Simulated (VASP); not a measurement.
ScInTeSe: relaxation of cell and atoms with PBE

ScInTeSe:

```
Sc In Te Se
1.0
     4.14850    0.01212    0.00017
    -4.12751    6.99753    0.13257
     0.00033    0.15153    8.03410
Sc In Te Se
2 2 2 2
Direct
  0.94963 0.01921 0.97540
  0.93853 0.50177 0.99707
  0.02753 0.97731 0.50595
  0.05186 0.49524 0.51524
  0.36175 0.35350 0.25237
  0.29506 0.81375 0.21531
  0.60240 0.17460 0.81710
  0.71889 0.65392 0.83064
```

The cell was built by a generator and needn't be a form met in nature.

```yaml
Program: VASP 6.6.1
Task: relaxation of cell and atoms
Functional: PBE
Potentials_or_basis: VASP PAW PBE potentials, release 64 (Sc_sv, In_d, Te, Se)
Cutoff: 520 eV
k_mesh: 6 × 6 × 3
Occupations: gaussian, width 0.15 eV
Spin: no spin polarisation
Further_INCAR_settings: PREC = Normal; LREAL = Auto; ALGO = Fast; EDIFF = 1e-05; ISYM = 0; IBRION = 2; EDIFFG = -0.03; NSW = 110; ISIF = 3
```

* Relaxed volume: 29.42 Å³/atom
* Relaxed cell: a = 4.094 Å, b = 8.162 Å, c = 8.128 Å, α = 89.66°, β = 90.57°, γ = 119.92°
* Space group after relaxing (to 0.05 Å): P1 (No. 1)
* Energy gained by relaxing: 149.7 meV/atom
* Ionic steps: 54
* Pressure after relaxing: 0.0 GPa
* Largest force after relaxing: 0.027 eV/Å
* Band gap on the k mesh: 0.28 eV, indirect (least direct gap 0.36 eV)

Forces on the atoms (eV/Å):
```
Sc   0.018 -0.004  0.011
Sc   0.004  0.012 -0.003
In  -0.008 -0.013  0.002
In  -0.015  0.015  0.000
Te   0.020  0.014 -0.011
Te   0.002  0.001 -0.005
Se  -0.018  0.000  0.011
Se  -0.002 -0.025 -0.005
```

Stress tensor (GPa, compression positive):
```
-0.06 -0.03  0.08
-0.03 -0.01  0.04
 0.08  0.04 -0.05
```

The path:
| step | energy change (eV) | largest force (eV/Å) | pressure (GPa) | volume (Å³) |
| --- | --- | --- | --- | --- |
| 1 | 0.0000 | 3.8558 | 1.79 | 233.54 |
| 3 | -0.6469 | 1.0698 | -1.61 | 243.37 |
| 5 | -0.9703 | 0.5137 | 1.50 | 226.71 |
| 7 | -1.1157 | 0.3814 | -0.13 | 234.24 |
| 9 | -1.1564 | 0.1790 | 0.11 | 233.61 |
| 11 | -1.1668 | 0.1150 | -0.16 | 235.16 |
| 13 | -1.1746 | 0.1158 | 0.15 | 233.88 |
| 15 | -1.1804 | 0.0955 | 0.11 | 234.06 |
| 17 | -1.1814 | 0.1172 | -0.05 | 235.02 |
| 19 | -1.1831 | 0.0932 | 0.07 | 234.69 |
| 21 | -1.1859 | 0.0617 | 0.04 | 234.26 |
| 23 | -1.1860 | 0.0709 | 0.13 | 234.16 |
| 25 | -1.1878 | 0.0764 | -0.14 | 235.69 |
| 27 | -1.1899 | 0.0549 | 0.06 | 235.13 |
| 29 | -1.1900 | 0.0537 | 0.06 | 235.17 |
| 31 | -1.1912 | 0.0548 | 0.02 | 235.62 |
| 33 | -1.1916 | 0.0718 | -0.02 | 236.03 |
| 35 | -1.1917 | 0.0838 | -0.09 | 236.18 |
| 37 | -1.1930 | 0.0575 | 0.02 | 235.55 |
| 39 | -1.1943 | 0.0339 | 0.01 | 235.62 |
| 41 | -1.1956 | 0.0508 | 0.01 | 235.36 |
| 43 | -1.1959 | 0.0486 | 0.07 | 235.10 |
| 45 | -1.1965 | 0.0534 | -0.06 | 235.79 |
| 47 | -1.1966 | 0.0417 | -0.03 | 235.62 |
| 49 | -1.1966 | 0.0407 | -0.05 | 235.60 |
| 51 | -1.1972 | 0.0423 | 0.02 | 235.14 |
| 53 | -1.1978 | 0.0313 | 0.03 | 235.13 |
| 54 | -1.1978 | 0.0265 | -0.04 | 235.36 |

Final structure:
```xyz
8
Lattice="4.0936 0.0046 -0.0213 -4.0791 7.0692 0.0272 -0.0386 0.0014 8.1280" Properties=species:S:1:pos:R:3 pbc="T T T"
Sc    4.0171    0.0186    8.0563
Sc    1.9762    3.5201    8.1188
In    0.0080    6.9931    4.0665
In   -2.0436    3.5653    4.1534
Te   -0.0282    2.3347    1.8468
Te   -2.0583    5.8980    1.7817
Se    1.9733    1.2000    6.7148
Se   -0.0693    4.7009    6.7914
```

Levels at points of the mesh, in eV from the valence-band top:
| k point | band 32 | band 33 | band 34 | band 35 | band 36 | band 37 | band 38 | band 39 | band 40 | band 41 |
| --- | --- | --- | --- | --- | --- | --- | --- | --- | --- | --- |
| (0.00, 0.00, 0.00) | -1.78 | -1.58 | -1.22 | -0.31 | -0.28 | 0.85 | 1.22 | 1.22 | 1.47 | 1.59 |
| (0.50, 0.00, 0.00) | -2.27 | -1.58 | -1.55 | -1.25 | -1.18 | 0.82 | 0.86 | 1.47 | 1.48 | 1.92 |
| (0.00, 0.50, 0.00) | -1.48 | -1.12 | -1.07 | -1.05 | -0.89 | 0.78 | 0.86 | 1.67 | 1.72 | 1.72 |
| (0.50, 0.50, 0.00) | -2.45 | -2.09 | -2.07 | -1.39 | -1.34 | 0.82 | 0.88 | 1.60 | 1.65 | 1.79 |

Wall time 50 min on 4 MPI ranks on Intel(R) Xeon(R) Platinum 8559C (Emerald Rapids), on a shared host, peak memory 0.49 GiB a rank.

Caveat: spin-orbit coupling is left out, which moves the levels of the heavy elements; an odd mesh through Γ misses points on the zone boundary, where band edges often lie.

The run was launched with:

```sh
cat potpaw_PBE.64/Sc_sv/POTCAR potpaw_PBE.64/In_d/POTCAR potpaw_PBE.64/Te/POTCAR potpaw_PBE.64/Se/POTCAR > POTCAR
mpirun -np 4 vasp_std > vasp.out
```

Follow-up:

The output of the VASP run above holds a warning:

```
You have a (more or less) 'small supercell' and for smaller cells
it is recommended to use the reciprocal-space projection scheme!
The real-space optimization is not efficient for small cells and it
is also less accurate ...
Therefore, set LREAL=.FALSE. in the INCAR file.
```

LREAL = Auto evaluates the projectors on a real-space grid. That approximation is meant to save time in large cells, and LREAL = .FALSE. avoids its error.

The run was repeated with this line in the INCAR, all else as before:

```
LREAL = .FALSE.
```

The warning no longer appears.

|  | first run | second run |
| --- | --- | --- |
| relaxed volume per atom (Å³) | 29.42 | 29.43 |
| relaxed length of the first cell vector (Å) | 4.094 | 4.092 |
| relaxed length of the second cell vector (Å) | 8.162 | 8.167 |
| relaxed length of the third cell vector (Å) | 8.128 | 8.133 |
| gap on the k mesh (eV) | 0.28 | 0.28 |

Here the values hardly move, which could only be known by checking.

Both runs used VASP 6.6.1, the later one in a build with local bug fixes. The second took 129 min on one core of an Intel Xeon 6975P-C, on a shared host.
